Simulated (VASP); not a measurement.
Wanted: the native input for a VASP 6.6.1 run.

- Task: dielectric tensor
- Functional: r2SCAN
- Potentials or basis: VASP PAW PBE potentials, release 64 (Si)
- Cutoff: 520 eV
- k mesh: 6 × 6 × 6
- Occupations: gaussian, width 0.01 eV
- Spin: no spin polarisation
- Dipole correction: no
- Further INCAR settings: ALGO = Normal; EDIFF = 1e-08

The structure of Si lies in POSCAR:

```
Si
1.0
    0.0000000000      2.8037824625      2.8037824625
    2.8037824625      0.0000000000      2.8037824625
    2.8037824625      2.8037824625      0.0000000000
Si
2
Direct
    0.0000000000      0.0000000000      0.0000000000
    0.2500000000      0.2500000000      0.2500000000
```

This cell differs from its parent crystal: strain +3.0%.

These files were run (other wordings do the same):

INCAR

```
SYSTEM = Si
PREC     = Accurate       ! precision mode
ENCUT    = 520            ! plane-wave cutoff, eV
EDIFF    = 1E-8           ! SCF threshold, eV
ISMEAR   = 0              ! smearing method
SIGMA    = 0.01           ! smearing width, eV
LREAL    = .FALSE.        ! projectors in reciprocal space
LASPH    = .TRUE.         ! aspherical terms in the spheres
NELM     = 80             ! most SCF steps
ALGO     = Normal         ! electronic algorithm
ISIF     = 2              ! what is computed and relaxed
LWAVE    = .FALSE.        ! write WAVECAR
LCHARG   = .FALSE.        ! write CHGCAR
METAGGA  = R2SCAN         ! meta-GGA
LMIXTAU  = .TRUE.       
LCALCEPS = .TRUE.
```

KPOINTS

```
Automatic mesh
0
G
  6 6 6
  0 0 0
```

Potentials or basis: VASP PAW PBE potentials, release 64 (Si).

Launch:

```bash
$ cat potpaw_PBE.64/Si/POTCAR > POTCAR
$ mpirun -np 1 vasp_std > vasp.out
```

Results of the run:

The band gap on the k mesh is 1.04 eV, indirect (least direct gap 2.70 eV), the electronic dielectric tensor (diagonal) is 11.58 and the born charges (mean of the diagonal) is Si +0.00 e.

Caveat: the cell differs from its parent crystal (strain +3.0%).

Run time: 14 min on 1 thread of Intel(R) Xeon(R) Platinum 8488C (Sapphire Rapids) (shared host), peak memory 0.25 GiB.

A closer look at the VASP input:

There is a warning in the output of the VASP run above:

```
One or more components of EFIELD_PEAD are too large for comfort. In
all probability, you are too near to the onset of Zener tunneling.
Possible SOLUTIONS:
) Choose a smaller electric field.
) Use a less dense grid of k-points.
```

The finite field is too strong for this gap and k mesh. Near the onset of Zener tunnelling the polarised state is no longer stable, and the response needn't be linear. A weaker field also needs a tight EDIFF, as the signal shrinks with it.

So the calculation was run again with this line in the INCAR, and nothing else changed:

```
EFIELD_PEAD = 0.002 0.002 0.002
```

The warning no longer appears.

|  | first run | second run |
| --- | --- | --- |
| electronic dielectric constant, mean of the diagonal | 11.58 | 11.64 |

Here the values hardly move, which could only be known by checking.

Both runs used VASP 6.6.1, the later one in a build with local bug fixes. The second took 6.8 min on one core of an Intel Xeon Platinum 8375C, on a shared host.
